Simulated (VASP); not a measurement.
# GaN (Fm-3m) in VASP: G0W0 quasiparticle levels with PBE

Aim: the G0W0 quasiparticle levels of GaN with PBE.

All numbers are computed with VASP 6.6.1; they aren't measurements. Logs are shortened: lines on timing, memory, paths and dates and some standing lists are left out, and cuts for length are marked.

## (1) The cell of the first run

Symmetry: Fm-3m, No. 225, cubic system. Conventional cell: a = 4.217 Å, b = 4.217 Å, c = 4.217 Å, α = 90.00°, β = 90.00°, γ = 90.00°. Ga (site symmetry m-3m) has 6 N at 2.11 Å within 2.8 Å. N (site symmetry m-3m) has 6 Ga at 2.11 Å within 2.8 Å.

## (2) G0W0 quasiparticle levels, PBE

File POSCAR:

```
GaN
1.0
    0.0000000000      2.1085153661      2.1085153661
    2.1085153661      0.0000000000      2.1085153661
    2.1085153661      2.1085153661      0.0000000000
Ga N
1 1
Direct
    0.5000000000      0.5000000000      0.5000000000
    0.0000000000      0.0000000000      0.0000000000
```

File INCAR.step1:

```
ALGO = Normal
EDIFF = 1E-8
ENCUT = 500
GGA = PE
ISMEAR = 0
LASPH = T
LCHARG = F
LREAL = F
LWAVE = T
NELM = 80
PREC = Accurate
SIGMA = 0.01
```

File INCAR.step2:

```
ALGO = Exact
EDIFF = 1E-8
ENCUT = 500
GGA = PE
ISMEAR = 0
ISTART = 1
LASPH = T
LCHARG = F
LOPTICS = T
LREAL = F
LWAVE = T
NBANDS = 39
NELM = 1
PREC = Accurate
SIGMA = 0.01
```

File INCAR.step3:

```
ALGO = EVGW0
EDIFF = 1E-8
ENCUT = 500
ENCUTGW = 80.0
GGA = PE
ISMEAR = 0
ISTART = 1
LASPH = T
LCHARG = F
LREAL = F
LWAVE = F
NBANDS = 39
NBANDSGW = 17
NELMGW = 1
NOMEGA = 48
PREC = Accurate
PRECFOCK = Fast
SIGMA = 0.01
```

File KPOINTS:

```
k-points
0
Gamma
  6 6 6
```

Potentials or basis: VASP PAW PBE potentials, release 64 (Ga_d_GW, N_GW).

Command:

```
$ cat potpaw_PBE.64/Ga_d_GW/POTCAR potpaw_PBE.64/N_GW/POTCAR > POTCAR
$ cp INCAR.step1 INCAR
$ mpirun -np 1 vasp_std > vasp.out
$ cp INCAR.step2 INCAR
$ mpirun -np 1 vasp_std > vasp.out
$ cp INCAR.step3 INCAR
$ mpirun -np 1 vasp_std > vasp.out
```

OUTCAR:

```text
EDIFF = 1E-8
   ENCUT = 500
   ENCUTGW = 80.0
   GGA = PE
   ISMEAR = 0
   ISTART = 1
   LASPH = T
   LREAL = F
   NELMGW = 1
   PREC = Accurate
   PRECFOCK = Fast

 ion  position               nearest neighbor table
   1  0.500  0.500  0.500-   2 2.11   2 2.11   2 2.11   2 2.11   2 2.11   2 2.11
   2  0.000  0.000  0.000-   1 2.11   1 2.11   1 2.11   1 2.11   1 2.11   1 2.11

  LATTYP: Found a face centered cubic cell.
 ALAT       =     4.2170307322

  Lattice vectors:

 A1 = (   0.0000000000,   2.1085153661,   2.1085153661)
 A2 = (   2.1085153661,   0.0000000000,   2.1085153661)
 A3 = (   2.1085153661,   2.1085153661,   0.0000000000)

Analysis of symmetry for initial positions (statically):
=====================================================================
 Subroutine PRICEL returns:
 Original cell was already a primitive cell.

 Routine SETGRP: Setting up the symmetry group for a
 face centered cubic supercell.

 Subroutine GETGRP returns: Found 48 space group operations
 (whereof 48 operations were pure point group operations)
 out of a pool of 48 trial point group operations.

The static configuration has the point symmetry O_h .

Analysis of symmetry for dynamics (positions and initial velocities):
=====================================================================
 Subroutine PRICEL returns:
 Original cell was already a primitive cell.

 Routine SETGRP: Setting up the symmetry group for a
 face centered cubic supercell.

 Subroutine GETGRP returns: Found 48 space group operations
 (whereof 48 operations were pure point group operations)
 out of a pool of 48 trial point group operations.

The dynamic configuration has the point symmetry O_h .

 Subroutine INISYM returns: Found 48 space group operations
 (whereof 48 operations are pure point group operations),
 and found     1 'primitive' translations

----------------------------------------------------------------------------------------

                                     Primitive cell

  volume of cell :      18.7482

  direct lattice vectors                    reciprocal lattice vectors
     0.000000000  2.108515366  2.108515366    -0.237133676  0.237133676  0.237133676
     2.108515366  0.000000000  2.108515366     0.237133676 -0.237133676  0.237133676
     2.108515366  2.108515366  0.000000000     0.237133676  0.237133676 -0.237133676

  length of vectors
     2.981891027  2.981891027  2.981891027     0.410727575  0.410727575  0.410727575

  position of ions in fractional coordinates (direct lattice)
     0.500000000  0.500000000  0.500000000
     0.000000000  0.000000000  0.000000000

  ion indices of the primitive-cell ions
   primitive index   ion index
                 1           1
                 2           2

----------------------------------------------------------------------------------------

 KPOINTS: k-points

Automatic generation of k-mesh.
 Grid dimensions read from file:
 generate k-points for:    6    6    6

 Generating k-lattice:

  Cartesian coordinates                     Fractional coordinates (reciprocal lattice)
    -0.039522279  0.039522279  0.039522279     0.166666667  0.000000000  0.000000000
     0.039522279 -0.039522279  0.039522279     0.000000000  0.166666667  0.000000000
     0.039522279  0.039522279 -0.039522279     0.000000000  0.000000000  0.166666667

  Length of vectors
     0.068454596  0.068454596  0.068454596

  Shift w.r.t. Gamma in fractional coordinates (k-lattice)
     0.000000000  0.000000000  0.000000000

 Subroutine IBZKPT returns following result:
 ===========================================

 Found     16 irreducible k-points:

 Following reciprocal coordinates:
            Coordinates               Weight
  0.000000  0.000000  0.000000      1.000000
  0.166667  0.000000  0.000000      8.000000
  0.333333  0.000000  0.000000      8.000000
  0.500000  0.000000  0.000000      4.000000
  0.166667  0.166667  0.000000      6.000000
  0.333333  0.166667  0.000000     24.000000
[... 8 lines left out ...]
 -0.333333  0.333333  0.166667     24.000000
 -0.333333  0.500000  0.166667     12.000000
   k-points           NKPTS =     16   k-points in BZ     NKDIM =    216   number of bands    NBANDS=     39
   number of dos      NEDOS =    301   number of ions     NIONS =      2
   total plane-waves  NPLWV =  13824
   dimension x,y,z NGX =    24 NGY =   24 NGZ =   24
   dimension x,y,z NGXF=    48 NGYF=   48 NGZF=   48
   ions per type =               1   1
   NGX,Y,Z   is equivalent  to a cutoff of  13.38, 13.38, 13.38 a.u.
   NGXF,Y,Z  is equivalent  to a cutoff of  26.76, 26.76, 26.76 a.u.
 SYSTEM =  unknown system
   PREC   = accura    normal or accurate (medium, high low for compatibility)
   ISTART =      1    job   : 0-new  1-cont  2-samecut
   ICHARG =      0    charge: 1-file 2-atom 10-const
   ISPIN  =      1    spin polarized calculation?
   LNONCOLLINEAR =      F non collinear calculations
   LSORBIT =      F    spin-orbit coupling
   LASPH  =      T    aspherical Exc in radial PAW
   ENCUT  =  500.0 eV  36.75 Ry    6.06 a.u.   5.44  5.44  5.44*2*pi/ulx,y,z
   NELM   =     60;   NELMIN=  2; NELMDL=  0     # of ELM steps
   EDIFF  = 0.1E-07   stopping-criterion for ELM
   LREAL  =      F    real-space projection
   EDIFFG = 0.1E-06   stopping-criterion for IOM
   NSW    =      0    number of steps for IOM
   IBRION =     -1    ionic relax: 0-MD 1-quasi-New 2-CG
   NFREE  =      0    steps in history (QN), initial steepest desc. (CG)
   ISIF   =      0    stress and relaxation
   ISYM   =      3    0-nonsym 1-usesym 2-fastsym
   POTIM  = 0.5000    time-step for ionic-motion
   TEBEG  =    0.0;   TEEND  =   0.0 temperature during run
   PSTRESS=    0.0 pullay stress
   NELECT =      18.0000    total number of electrons
   NUPDOWN=      -1.0000    fix difference up-down
   EMIN   =  10.00;   EMAX   =-10.00  energy-range for DOS
   EFERMI =   0.00;   METHOD = LEGACY
   ISMEAR =     0;   SIGMA  =   0.01  broadening in eV -4-tet -1-fermi 0-gaus
   EFERMI_NEDOS =   21; number of points for ismear=-14 and -15
   IALGO  =     38    algorithm
   IMIX   =      4    mixing-type and parameters
     AMIX     =   0.40;   BMIX     =  1.00
     AMIX_MAG =   1.60;   BMIX_MAG =  1.00
  volume/ion in A,a.u.               =       9.37        63.26
  Fermi-wavevector in a.u.,A,eV,Ry     =   1.615024  3.051952 35.488097  2.608302
  Thomas-Fermi vector in A             =   2.709838
   LORBIT       =      0    0 simple, 1 ext, 2 COOP (PROOUT), +10 PAW based schemes
   GGA     = PE    functional components
   LHFCALC =     T    Hartree Fock is set to
   PRECFOCK=fast      Normal, Fast or Accurate (Low or Medium for compatibility)
   ENCUT4O =  -1.0   cutoff for four orbital integrals eV
   NKREDX  =     1    reduce k-point grid by
   NKREDY  =     1    reduce k-point grid by
   NKREDZ  =     1    reduce k-point grid by
   AEXX    =    1.0000 exact exchange contribution
   HFSCREEN=    0.0000 screening length (either q_TF or 0.3 A-1)
   HFSCREENC=   0.0000 screening length for correlation (either q_TF or 0.3 A-1)
   ENCUTFOCK=  -1.0 apply spherical cutoff to Coloumb kernel
   IVDW    =     0    specifies the selected vdW correction
   LEPSILON=     F    determine dielectric tensor
   LRPA    =     F    only Hartree local field effects (RPA)
   LRPAFORCE           =     F    calculate RPA forces
   ENCUTGW             =  80.0    cutoff for response function in eV
   ENCUTGWSOFT         =  64.0    soft cutoff for Coulomb kernel in GW response function in eV
   ENCUTLF             =  -1.0    cutoff for local field effects
   NELMGW              =     1    number of iterations in solving QP/BSE equation
   NELMHF              =     1    number of iterations in the inner HF iteration
   NKREDLFX            =     1    NKREDLFY  =   1   NKREDLFZ  =   1
 non-spin polarized calculation
 Gauss-broadening in eV      SIGMA  =   0.01
  energy-cutoff  :      500.00
  volume of cell :       18.75
 maximum number of plane-waves:       531
 NGX is ok and might be reduce to    24
  NGX = 14; NGY = 14; NGZ = 14
   NGX = 11   NGY = 11   NGZ = 11
 maximum number of plane-waves:        34
 NGX is ok and might be reduce to    10

 QP shifts <psi_nk| G(iteration)W_0 |psi_nk>: iteration 1
 for sc-GW calculations column KS-energies equals QP-energies in previous step
 and V_xc(KS)=  KS-energies - (<T + V_ion + V_H > + <T+V_H+V_ion>^1  + <V_x>^1)

 k-point   1 :       0.0000    0.0000    0.0000
  band No.  KS-energies  QP-energies   sigma(KS)   V_xc(KS)     V^pw_x(r,r')   Z            occupation Imag(sigma)

      1      -9.5991     -10.3459     -15.6194     -14.5440     -24.4163       0.6944       2.0000       1.4104
      2      -6.3010      -9.8374     -26.4548     -21.6472     -34.9896       0.7356       2.0000       0.2238
      3      -6.3010      -9.8374     -26.4548     -21.6472     -34.9896       0.7356       2.0000       0.2238
      4      -6.3010      -9.8374     -26.4548     -21.6472     -34.9896       0.7356       2.0000       0.2238
      5      -6.2045      -9.8469     -26.7872     -21.8492     -35.4640       0.7376       2.0000       0.2759
      6      -6.2045      -9.8469     -26.7872     -21.8492     -35.4640       0.7376       2.0000       0.2759
[... 9 lines left out ...]
     16      23.6770      24.7479     -11.3537     -12.7475      -4.5181       0.7683       0.0000      -0.6032
     17      23.8723      24.2149      -8.8460      -9.2806      -2.5749       0.7884       0.0000      -0.3534

 k-point   2 :       0.1667    0.0000    0.0000
  band No.  KS-energies  QP-energies   sigma(KS)   V_xc(KS)     V^pw_x(r,r')   Z            occupation Imag(sigma)

      1      -9.0633      -9.7901     -15.7528     -14.7058     -24.4490       0.6942       2.0000       1.3467
      2      -6.3202      -9.8398     -26.3697     -21.5850     -34.8998       0.7356       2.0000       0.2297
      3      -6.2980      -9.8555     -26.5101     -21.6752     -35.1041       0.7358       2.0000       0.2491
      4      -6.2980      -9.8555     -26.5101     -21.6752     -35.1041       0.7358       2.0000       0.2491
      5      -6.2136      -9.8170     -26.6886     -21.8008     -35.3178       0.7372       2.0000       0.2571
      6      -6.2136      -9.8170     -26.6886     -21.8008     -35.3178       0.7372       2.0000       0.2571
[... 9 lines left out ...]
     16      24.2832      25.0387     -11.4302     -12.3750      -5.6396       0.7997       0.0000      -0.4111
     17      29.4140      30.0846     -10.1171     -10.9503      -3.5842       0.8049       0.0000      -0.7522

 k-point   3 :       0.3333    0.0000    0.0000
  band No.  KS-energies  QP-energies   sigma(KS)   V_xc(KS)     V^pw_x(r,r')   Z            occupation Imag(sigma)
[... 253 lines left out ...]
      1      -7.5730      -9.8113     -22.3094     -19.1482     -31.2048       0.7080       2.0000       0.6582
      2      -6.3695      -9.8569     -26.1926     -21.4476     -34.7658       0.7349       2.0000       0.2686
      3      -6.2792      -9.8246     -26.4637     -21.6456     -35.1000       0.7359       2.0000       0.2755
      4      -6.2714      -9.7775     -26.3238     -21.5609     -34.8438       0.7361       2.0000       0.2360
      5      -6.0506      -9.6444     -26.8091     -21.9396     -35.3718       0.7380       2.0000       0.2215
      6      -4.1452      -6.0410     -21.9968     -19.4267     -30.1198       0.7376       2.0000       0.6037
[... 9 lines left out ...]
     16      33.6579      34.7141     -10.5389     -11.8329      -3.7150       0.8162       0.0000      -1.1638
     17      35.3067      36.6940     -11.1918     -12.8640      -4.6307       0.8297       0.0000      -1.2286

 k-point  16 :      -0.3333    0.5000    0.1667
  band No.  KS-energies  QP-energies   sigma(KS)   V_xc(KS)     V^pw_x(r,r')   Z            occupation Imag(sigma)

      1      -7.8105     -10.0506     -22.3076     -19.1321     -31.2659       0.7054       2.0000       0.6598
      2      -6.3983      -9.8880     -26.1804     -21.4323     -34.6899       0.7350       2.0000       0.2346
      3      -6.2217      -9.8166     -26.6648     -21.7824     -35.3657       0.7363       2.0000       0.2916
      4      -6.1689      -9.7084     -26.5233     -21.7169     -35.0583       0.7364       2.0000       0.2305
      5      -6.0147      -9.6168     -26.8562     -21.9818     -35.4201       0.7390       2.0000       0.2192
      6      -3.4235      -5.3060     -22.4820     -19.9359     -30.5424       0.7394       2.0000       0.5580
[... 9 lines left out ...]
     16      35.0623      36.5748     -12.6561     -14.4644      -5.9437       0.8364       0.0000      -1.4761
     17      36.9951      38.6257     -12.4931     -14.4664      -5.0693       0.8264       0.0000      -1.8145
```

It took 1.7 min on 1 thread of Intel Xeon 6975P-C (Granite Rapids), shared host; peak memory 0.25 GiB.

What came out:

```
Quasiparticle gap                                   : 1.45 eV
Least direct quasiparticle gap                      : 3.72 eV
Band gap of the starting levels on the mesh         : 0.62 eV
Least direct gap of the starting levels on the mesh : 2.83 eV
```

Caveat: the k points lie up to 0.43 Å⁻¹ apart; screening cutoff and mesh are small and nothing is extrapolated, so the quasiparticle values aren't converged.

Checking the settings:

There is a warning in the output of the VASP run above:

```
Automatic setting of frequency mesh for GW failed. Frequency mesh
properly not suitable for determining QP energies. Consider
increasing number of kpoints.
```

The frequency grid, with NOMEGA = 48 and OMEGAMAX left to VASP, is too coarse for a Kohn–Sham gap of 0.62 eV. The warning speaks of k-points, but it appears when OMEGAMAX/NOMEGA is more than about half the Kohn–Sham gap, and a denser frequency grid ends it on the same k mesh.

So the calculation was run again with these lines in the INCAR, and nothing else changed:

```
NOMEGA = 112
OMEGAMAX = 30
```

The warning no longer appears. A third run, with NOMEGA = 208, tests whether that is enough.

|  | first run | second run | third run |
| --- | --- | --- | --- |
| quasiparticle gap (eV) | 1.45 | 1.47 | 1.46 |
| least direct quasiparticle gap (eV) | 3.72 | 3.73 | 3.71 |

Here the coarse grid did little harm: the three values of the gap lie within 0.02 eV, and those of the direct gap within 0.02 eV. That could only be known by checking. The k mesh, the bands and the response cutoff are unchanged, so this says nothing about their convergence.

All runs used VASP 6.6.1, the later ones in a build with local bug fixes that don't change this comparison. The second took 101 s on one core of an Intel Xeon 6975P-C, on a shared host.
